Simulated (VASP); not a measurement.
Runs of VASP 6.6.1 on Al5P. The rows' cells differ; the cell of one of them follows. It takes space group F-43m (No. 216, cubic). Conventional cell: a = 7.440 Å, b = 7.440 Å, c = 7.440 Å, α = 90.00°, β = 90.00°, γ = 90.00°. Al (site symmetry -43m) has 12 Al at 3.08 Å and 4 P at 3.22 Å as nearest neighbours. Around Al (site symmetry 3m) lie 6 Al at 2.62 to 2.64 Å. P (site symmetry -43m) has 16 Al at 3.09 to 3.22 Å as nearest neighbours. The cell was built by a generator and needn't be a form met in nature.

```tsv
task	cell	k mesh	cutoff (eV)	mesh quality	gap on the mesh (eV)	pressure (GPa)	relaxed volume (Å³/atom)
relaxation of cell and atoms	relaxed from: species swapped into the ZrCu5 type (F-43m, No. 216)	10 × 10 × 10	600	not flagged	-	0.0	17.17
single point	species swapped into the ZrCu5 type (F-43m, No. 216)	4 × 4 × 4	520	coarse	none	(a)	-
single point	species swapped into the ZrCu5 type (F-43m, No. 216)	10 × 10 × 10	520	not flagged	none	0.0	-
relaxation of cell and atoms	relaxed from: species swapped into the ZrCu5 type (F-43m, No. 216)	4 × 4 × 4	600	coarse	-	0.0	17.21
```

Alike in all rows: level PBE; potentials or basis VASP PAW PBE potentials, release 64 (Al, P); no spin polarisation; smearing gaussian 0.1 eV.

**Question.** Estimate the missing entries.

**Answer.** (a) 0.1.

Caveats: some runs use coarse meshes; the bands computed are all filled at some k points, so no gap is given (some runs).

A gap of «none» marks a metal or a gap under the smearing width.

Wall-clock times with 6 atoms in the input: PBE single point (2 runs), 16 to 66 s each; PBE cell relaxation (2 runs), 45 s to 2.5 min each. They ran on one MPI rank of Intel Xeon Platinum 8259CL (Skylake/Cascade Lake). Launch command: `mpirun -np 1 vasp_std > vasp.out`. The times give a sense of scale, and aren't a controlled comparison. The hosts were shared with other jobs, which can slow a run.

Follow-up:

The output of one of the VASP runs behind these results (Al5P, PBE, 4×4×4 mesh) holds a warning:

```
Your highest band is occupied at some k-points! Unless you are
performing a calculation for an insulator or semiconductor, without
unoccupied bands, you have included TOO FEW BANDS!! Please increase
the parameter NBANDS in file INCAR to ensure that the highest band
is unoccupied at all k-points. It is always recommended to include
a few unoccupied bands to accelerate the convergence of
molecular-dynamics runs (even for insulators or semiconductors),
since the presence of unoccupied bands improves wavefunction
prediction and helps to suppress 'band-crossings'.
```

With 14 bands the highest one wasn't always empty. A run without an empty band can't tell whether further states should be occupied, and if they should, its results are off.

The run was repeated with this line in the INCAR, all else as before:

```
NBANDS = 20
```

The warning no longer appears.

|  | first run | second run |
| --- | --- | --- |
| energy per atom, σ → 0 (eV) | -3.6836 | -3.6860 |
| relaxed volume per atom (Å³) | 17.21 | 17.18 |

With the change the energy per atom falls by 0.0024 eV. As far as this setting goes, the second run's values are the better ones. The other settings and the input cell are as before, and weren't tested.

Both runs used VASP 6.6.1, the later one in a build with local bug fixes that don't change this comparison. The second took 33 s on one core of an Intel Xeon 6975P-C, on a shared host.
